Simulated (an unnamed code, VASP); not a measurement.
**MgSc (Mg-Sc-Sc-Mg stack, (100) layers) in two plane-wave programs**

One calculation is typed for both programs; each brings its own data sets. How far apart do they land? The cell is taken from a series of runs on this material, whose earlier steps may have relaxed, scaled, displaced or heated it; both programs get it as it stands.

Method: plane waves, with VASP 6.6.1 beside it; PBEsol, in the unnamed code.

## 1. Set-up

The cell holds 4 atoms: 2 Mg and 2 Sc. Its edges and angles: a = 3.187 Å, b = 3.187 Å, c = 37.730 Å, α = 90.0°, β = 90.0°, γ = 90.0°. It derives from MgSc. Vacuum lies along c.

Coordinates:

```cif
data_structure
_symmetry_space_group_name_H-M 'P 1'
_symmetry_Int_Tables_number 1
_cell_length_a 3.1868
_cell_length_b 3.1868
_cell_length_c 37.7305
_cell_angle_alpha 90.000
_cell_angle_beta 90.000
_cell_angle_gamma 90.000
_cell_volume 383.17
loop_
_atom_site_label
_atom_site_type_symbol
_atom_site_fract_x
_atom_site_fract_y
_atom_site_fract_z
_atom_site_occupancy
Mg1 Mg 0.00000 0.00000 0.15002 1
Mg2 Mg 0.50000 0.50000 0.32612 1
Sc3 Sc 0.50000 0.50000 0.20866 1
Sc4 Sc 0.00000 0.00000 0.26748 1
```

## 2. The unnamed code: zone-centre phonons, PBEsol

The unnamed code runs on its PAW soft_1 files.

Second derivatives magnify differences that forces hide, and they need a tight electronic threshold.

Input file input.yaml:

```yaml
crystal:
  lattice:
    - [3.1867580961, 0.0, 0.0]
    - [0.0, 3.1867580961, 0.0]
    - [0.0, 0.0, 37.7304621109]
  atoms:
    - { symbol: Mg, position: [0.0, 0.0, 0.1500216829] }
    - { symbol: Sc, position: [0.5, 0.5, 0.2086648112] }
    - { symbol: Sc, position: [0.0, 0.0, 0.2674817557] }
    - { symbol: Mg, position: [0.5, 0.5, 0.326124884] }
  periodic: [true, true, false]
kpoints:
  mp_grid: { grid: [6, 6, 1] }
hamiltonian:
  xc: pbesol
  pseudopotentials: { kind: paw, paw: { folder: soft_1 }, xc_functional: pbe }
scf:
  occupations: { method: methfessel_paxton, width: 0.2 }
output:
  eigenvalues: true
phonons:
  method: dfpt
  qmesh: [2, 2, 1]
  temperatures: { t_max: 1000, t_step: 50 }
  qpath:
    path: [[0.0, 0.0, 0.0], [0.0, 0.5, 0.0], [0.5, 0.5, 0.0], [0.0, 0.0, 0.0]]
    npoints: 10
```

Command:

```sh
> dft run input.yaml --threads 4 --pin off --max-ram 12288MiB --backend cpu --events-out ev --progress --plain --runs-dir out
```

Numbers of over 12 decimals in the logs are rounded to 6 here.

Log:

```text
Warning: crystal.symmetry: narrowed to the stabiliser of the run's FFT grids — unitary ops 16 → 8. A phonons.method: dfpt run fills in the rows of the dynamical matrix that it does not solve by its symmetry operations, which is exact only for operations that map its FFT grids onto themselves: filled in by any other, the frequencies could depend on the order in which like atoms are typed, or, by more than the grids' own error, on where the crystal sits among the grids' points. Excluded: 8 operations. The run can therefore solve more perturbations, solve them on more k-points, or both, and cost more. [rest of the remark cut]
Engine: dft, aarch64-unknown-linux-gnu
Pseudopotentials: kind: paw
Pseudopotential: Mg, paw, valence charge 10, recommended cutoff 420 eV (normal), soft_1/Mg.paw
Pseudopotential: Sc, paw, valence charge 11, recommended cutoff 420 eV (normal), soft_1/Sc.paw
Functional definition: PBEsol
  exchange = pbesol_x
  correlation = pbesol_c
Crystal: 4 atoms, lattice volume = 383.169 Å³
Basis set: ecut = 420 eV, 7527 PW (Γ), exchange–correlation on 48×48×512 points (8 copies of the dense FFT grid, shifted against one another)
Bands: 26, of which v1, the nominal top of the filled ones, is band 21 counted from 1 (20 counted from 0)
Symmetry: 16 space group operations
k-points: 10 of 36 (irreducible under 8 space group operations)
Non-local potential: Mg, projectors of the file, l = 0: 3, l = 1: 2, l = 2: 1
Non-local potential: Sc, projectors of the file, l = 0: 3, l = 1: 2, l = 2: 3, l = 3: 1
PAW form: soft (Blöchl's): semilocal exchange-correlation on the pseudo side does not see the compensation charge
PAW frozen core: Mg, regenerated for the run's functional, and the local potential with it (the file was generated under x = pbe(κ = 0.804, μ = 0.219515), c = pbe(β = 0.066725))
PAW frozen core: Sc, regenerated for the run's functional, and the local potential with it (the file was generated under x = pbe(κ = 0.804, μ = 0.219515), c = pbe(β = 0.066725))
PAW one-centre angular grid: Mg, 110 points (default); XC on 64 Gauss nodes
PAW one-centre angular grid: Sc, 590 points (default); XC on 64 Gauss nodes
Initial density: superposition of atomic densities (neutral atoms: chi_scale 0, normalization atom)
Initial wavefunctions: pseudopotential atomic-orbital guess
Functional: x = pbesol(κ = 0.804, μ = 0.123457), c = pbesol(β = 0.046)
SCF iter   1: F=—  HF=-8049.233220 eV  |F-HF|=—  |Δ(HF+E_count)|=         —  Δρ=2.00e-2  dr2=3.11e1  ethr=3.10e-3  ⟨swp⟩=9.8  Hψ=1608  notcnv=0
preconditioner: auto → LDOS  [metal: Δε(μ)=0.084 eV  Ē_g=2.972 eV  σ=0.200 eV  W_gap=0.34  n_scr=22 (ndim 8)  ℏωp=6.0 eV  f_vac=0.701  D(μ)=3.42/eV (n_scr^D=14)  β→1.0]
SCF iter   2: F=—  HF=-8048.918096 eV  |F-HF|=—  |Δ(HF+E_count)|=   3.15e-1  S|Δr|=    0.00e0  Δρ=2.85e-2  dr2=9.71e1  ethr=3.10e-3  ⟨swp⟩=9.0  Hψ=2704  notcnv=0  recentre
automatic band count: the SCF goes on with 31 bands, as 26 were too few: they end inside the smearing window of the response
SCF iter   3: F=—  HF=-8046.681745 eV  |F-HF|=—  |Δ(HF+E_count)|=    2.24e0  S|Δr|=    0.00e0  Δρ=1.14e-2  dr2=9.28e0  ethr=3.10e-3  ⟨swp⟩=5.3  Hψ=845  notcnv=0  defer=16
SCF iter   4: F=—  HF=-8046.116301 eV  |F-HF|=—  |Δ(HF+E_count)|=   5.65e-1  S|Δr|=    0.00e0  Δρ=4.09e-3  dr2=2.12e-1  ethr=3.10e-3  ⟨swp⟩=3.5  Hψ=566  notcnv=0  defer=26
SCF iter   5: F=—  HF=-8046.064550 eV  |F-HF|=—  |Δ(HF+E_count)|=   5.18e-2  S|Δr|=    0.00e0  Δρ=1.64e-3  dr2=5.33e-2  ethr=5.06e-4  ⟨swp⟩=2.0  Hψ=382  notcnv=0  defer=28
SCF iter   6: F=—  HF=-8046.045118 eV  |F-HF|=—  |Δ(HF+E_count)|=   1.94e-2  S|Δr|=    0.00e0  Δρ=5.23e-4  dr2=1.60e-2  ethr=1.27e-4  ⟨swp⟩=2.6  Hψ=388  notcnv=0  defer=28
SCF iter   7: F=—  HF=-8046.043531 eV  |F-HF|=—  |Δ(HF+E_count)|=   1.59e-3  S|Δr|=    0.00e0  Δρ=2.13e-4  dr2=1.43e-3  ethr=3.82e-5  ⟨swp⟩=2.0  Hψ=331  notcnv=0  defer=28
SCF iter   8: F=—  HF=-8046.043292 eV  |F-HF|=—  |Δ(HF+E_count)|=   2.40e-4  S|Δr|=    0.00e0  Δρ=7.59e-5  dr2=6.72e-4  ethr=3.40e-6  ⟨swp⟩=2.4  Hψ=397  notcnv=0  defer=28
SCF iter   9: F=—  HF=-8046.043258 eV  |F-HF|=—  |Δ(HF+E_count)|=   3.36e-5  S|Δr|=    0.00e0  Δρ=3.12e-5  dr2=1.08e-4  ethr=1.60e-6  ⟨swp⟩=1.9  Hψ=354  notcnv=0  defer=28
SCF iter  10: F=—  HF=-8046.043291 eV  |F-HF|=—  |Δ(HF+E_count)|=   3.29e-5  S|Δr|=    0.00e0  Δρ=1.51e-5  dr2=2.66e-6  ethr=2.56e-7  ⟨swp⟩=2.4  Hψ=366  notcnv=0  defer=28
SCF iter  11: F=—  HF=-8046.043365 eV  |F-HF|=—  |Δ(HF+E_count)|=   7.40e-5  S|Δr|=    0.00e0  Δρ=3.59e-6  dr2=1.89e-7  ethr=6.34e-9  ⟨swp⟩=2.8  Hψ=390  notcnv=0  defer=28
SCF iter  12: F=—  HF=-8046.043365 eV  |F-HF|=—  |Δ(HF+E_count)|=   1.35e-7  S|Δr|=    0.00e0  Δρ=1.11e-6  dr2=5.06e-9  ethr=4.50e-10  ⟨swp⟩=2.8  Hψ=448  notcnv=0  defer=28
SCF iter  13: F=—  HF=-8046.043365 eV  |F-HF|=—  |Δ(HF+E_count)|=   4.61e-8  S|Δr|=    0.00e0  Δρ=3.24e-7  dr2=2.24e-10  ethr=1.20e-11  ⟨swp⟩=3.4  Hψ=557  notcnv=0  defer=28
SCF iter  14: F=—  HF=-8046.043365 eV  |F-HF|=—  |Δ(HF+E_count)|=   1.42e-8  S|Δr|=    0.00e0  Δρ=9.85e-8  dr2=2.66e-11  ethr=1.00e-12  ⟨swp⟩=3.4  Hψ=514  notcnv=0  defer=28
SCF iter  15: F=-8046.043365 eV  HF=-8046.043365 eV  |F-HF|=4.24e-10  |Δ(HF+E_count)|=  9.66e-10  S|Δr|=    0.00e0  Δρ=3.01e-8  dr2=3.80e-12  ethr=1.00e-12  ⟨swp⟩=22.7  Hψ=2652  notcnv=0
SCF 1 converged in 15 iterations: F = -8046.043365 eV  dr2 = 3.80e-12
  greatest PAW one-centre occupation: 1.000 electrons in one spin orbital (limit 2), on the Mg atom at site 3 (counted from 0), in its partial waves of l = 0
phonons: the bands overlap, so this run is a metal and interpolates without the dipole-dipole term. If the crystal is really an insulator or semiconductor, its LO-TO splitting is missing
NSCF: frozen V_eff on 10 k-points
NSCF: frozen V_eff on 16 k-points
DFPT response loops at q = (0, 0, 0) (fractional): preconditioner auto → none (partly filled bands, converged f_vac=0.707); β = 0.50; Broyden in place of MSR1
NSCF: frozen V_eff on 32 k-points
DFPT response loops at q = (0, -0.5, 0) (fractional): mixed as the last ones told, above
NSCF: frozen V_eff on 32 k-points
DFPT response loops at q = (-0.5, -0.5, 0) (fractional): mixed as the last ones told, above
SCF converged after 15 iterations
Stability not checked: this state was not tested for a lower state beside it, because cold or Methfessel-Paxton smearing, or corrected tetrahedra, fill the levels in a way that the test cannot read (fill_not_monotonic; see scf.lower_state_search)
Free energy (F): -8046.043365 eV
Harris-Foulkes:  -8046.043365 eV  (|F-HF|=4.24e-10)
Internal energy: -8046.041176 eV  (E = F + TS)
E sigma→0 (E₀):  -8046.042818 eV
Entropy (-TS):   -0.002189 eV (-0.547 meV/atom)
Fermi energy:    -3.153734 eV
--- Per-component energies (eV) ---
  E_band       = -1492.076549
  E_kinetic    = 551.128036
  E_local      = -108714.031486  (includes V_loc(G=0)·N_el)
  E_nonlocal   = 681.512135
  E_hartree    = 53347.756024
  E_xc         = -219.397432
  E_vxc        = -273.900272  (∫ρ·V_xc dr)
  E_paw        = -2515.005881  (= ΣΔE_a)
  E_vpaw       = -432.296424  (= ΣTr[D̂ρ^β])
  E_aug_tail   = -0.000221  (compensation charges beyond the density's cutoff)
  E_ewald      = 48821.621875
  E_core_change = 0.375775  (= ΣΔE_core)
  E_smearing   = -0.002189  (= −TS)
  E_closure    = 0.000000  (closes the sum)
  Σ components = -8046.043365   (vs F -8046.043365, Δ=0.00e0)
--- Band table (eV; the first three rows and the last of 10) ---
  k-point 0: bands = [... 17 lower, -8.1011, -6.1642, -4.9894, -3.4292, -2.6784, -2.5901, -2.2381, -1.0471 (-1.0471°), ... 6 higher]
  k-point 1: bands = [... 17 lower, -7.7125, -5.7779, -4.5862, -3.2909, -2.5824, -2.4905, -2.0797, -1.3492 (-1.3492°), ... 6 higher]
  k-point 2: bands = [... 17 lower, -6.6149, -4.8603, -3.6463, -3.4461, -3.1284, -2.4646, -1.7519, -1.6447, ... 6 higher]
  k-point 9: bands = [... 17 lower, -4.4758, -3.5302, -3.5302, -2.6726, -2.6726, -1.5585, -1.5585, -1.2380, ... 6 higher]
  ° read free of the cell's end (the report's vacuum.weakly_bound_levels)
--- Phonons (Γ-DFPT): 8 representative perturbations + reference (Σ response iterations 42) ---
  ASR residual: 3.929e-5 → 0.000e0 eV/Å²; symmetrization residual: 1.854e-5 eV/Å²
  The last average, over the group as it would stand without the narrowing to the FFT grids, took up to 4.598e-6 eV/Å² of the zone centre's force constants
  ASR residual per site (eV/Å²): 3.41e-5 2.08e-5 1.23e-5 3.93e-5
  Γ frequencies (cm⁻¹): 0.00 0.00 0.00 101.23 101.23 128.68 155.34 155.34 193.10 200.50 200.50 232.17
--- Phonons (arbitrary-q DFPT): 3 irreducible q on the 2×2×1 mesh ---
  q = [0.0000, 0.0000, 0.0000] (star 1, of the zone-centre solve; hermiticity 7.72e-6, symmetrization 7.10e-13, taken by the last average 9.57e-7): -0.00 0.00 0.00 101.23 101.23 128.68 155.34 155.34 193.10 200.50 200.50 232.17
  q = [0.0000, -0.5000, 0.0000] (star 2, 12 solved perturbations on 16 of 36 k-point pairs; hermiticity 1.13e-6, symmetrization 3.22e-9, taken by the last average 6.83e-7): 108.14 108.14 128.69 128.69 129.00 129.00 163.20 163.20 228.39 228.39 234.98 234.98
  q = [-0.5000, -0.5000, 0.0000] (star 1, 8 solved perturbations in 104 linear systems a pass and spin channel, the states on 16 of 36 k-point pairs; hermiticity 1.78e-6, symmetrization 3.17e-9, taken by the last average 6.06e-7): 158.95 158.95 187.99 187.99 197.24 197.24 199.34 199.34 224.97 224.97 225.38 225.38
  sum rule: each row above includes the acoustic sum rule's correction from the zone centre's row sums; it moved no ω² by more than (0.66 cm⁻¹)²
  mesh force constants: q→R imaginary residual 8.70e-18; ASR residual 3.929e-5 → 0.000e0 eV/Å²; symmetrization residual 1.776e-15 eV/Å²
  interpolated dispersion: 31 rows × 12 modes
  density of states and harmonic sums: on the 20×20×1 q-mesh, interpolated from the force constants of a 2×2×1 supercell (no non-analytic term)
  largest difference from the sums on the solved wave vectors: F 1.44e-1 eV, S 2.08e-4 and C_V 6.40e-5 eV/K
  zero-point energy: 0.124761 eV/cell   skipped modes (ω ≤ 0): 3   left out of the sums: 6.25e-4 of the cell's modes: C_V's classical limit lies that fraction below 3 k_B per atom; for a crystal, a wire or a layer, F and S can be off by more, and a phonons.interpolated_qmesh denser along its periods is the remedy for the sampling
```

Run time: 2.6 min. Hardware: 4 threads of Arm Neoverse V2, shared host; peak memory 1.4 GiB.

(Part 1 of 3 ends here.)

[Lines on the potential files, build, host, timing and source positions are cut from VASP's logs without a mark.]

[Logs are printed without paths, hosts, clocks, repeated set-up lines and the standing remarks that a program may print on its own settings, such as how far it seeks lower states.]

[Hosts, paths, dates, database ids (printed as entryN), source tags and the programs' standing remarks are cut or masked in the printed files.]

[VASP runs that did not converge can be left out without a line of their own.]
